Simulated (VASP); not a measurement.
Here is a VASP 6.6.1 calculation.

File POSCAR:

```
NaHF2
1.0
    1.7131151908      0.9890675166      4.5703930746
   -1.7131151908      0.9890675166      4.5703930746
    0.0000000000     -1.9781350332      4.5703930746
Na H F
1 1 2
Direct
    0.0000000000      0.0000000000      0.0000000000
    0.5000000000      0.5000000000      0.5000000000
    0.5827828629      0.5827828629      0.5827828629
    0.4172171371      0.4172171371      0.4172171371
```

The input INCAR.step1:

```
SYSTEM = NaHF2
ALGO = Normal
EDIFF = 1E-5
ENCUT = 660
GGA = PE
GGA_COMPAT = .False.
ISMEAR = 0
LASPH = .True.
LCHARG = .False.
LREAL = .False.
LWAVE = .True.
NBANDS = 20
NELM = 120
PREC = Accurate
SIGMA = 0.02
```

The input INCAR.step2:

```
SYSTEM = NaHF2
ALGO = Normal
EDIFF = 1E-6
ENCUT = 660
GGA_COMPAT = .False.
ISIF = 2
ISMEAR = 0
ISTART = 1
LASPH = .True.
LCHARG = .False.
LMIXTAU = .True.
LREAL = .False.
LWAVE = .False.
METAGGA = R2SCAN
NBANDS = 20
NELM = 120
PREC = Accurate
SIGMA = 0.02
```

KPOINTS

```
k-points
0
Gamma
  9 9 9
  0 0 0
```

Potentials or basis: VASP PAW PBE potentials, release 64 (Na_sv, H, F).

Run with:

```sh
$ cat potpaw_PBE.64/Na_sv/POTCAR potpaw_PBE.64/H/POTCAR potpaw_PBE.64/F/POTCAR > POTCAR
$ cp INCAR.step1 INCAR
$ mpirun -np 1 vasp_std > vasp.out
$ cp INCAR.step2 INCAR
$ mpirun -np 1 vasp_std > vasp.out
```

Q: Predict the band gap on the k mesh.

A: 7.81 eV (least direct gap 7.90 eV).

Q: What does it give for the largest force?

A: 0.075 eV/Å.

Forces in eV/Å, atoms in the order of the input:
```
Na   0.000  0.000  0.000
H    0.000  0.000  0.000
F    0.000  0.000  0.075
F    0.000  0.000 -0.075
```

Caveat: the PAW data sets were made with another functional, which shifts forces and pressure a little. A k mesh can miss the band edges.

Refining the calculation:

A setting needs another look in the VASP run above. ENCUT = 660 eV leaves little margin over the default cutoff (ENMAX) of the Na_sv potential. An incomplete basis shows most in the stress, where it acts as a false pressure (Pulay stress), and so also in a relaxed cell. The usual choice for stresses is about 1.3 times the largest ENMAX.

The run was repeated with this line in the INCAR, all else as before:

```
ENCUT = 840
```

|  | first run | second run |
| --- | --- | --- |
| pressure (GPa) | -2.32 | 0.02 |
| gap on the k mesh (eV) | 7.81 | 7.81 |
| largest force on an atom (eV/Å) | 0.075 | 0.067 |

With the change the pressure rises by 2.34 GPa. As far as this setting goes, the second run's values are the better ones. The other settings and the input cell are as before, and weren't tested.

Both runs used VASP 6.6.1, the later one in a build with local bug fixes that don't change this comparison. The second took 14 min on one core of an Intel Xeon Platinum 8375C, on a shared host.
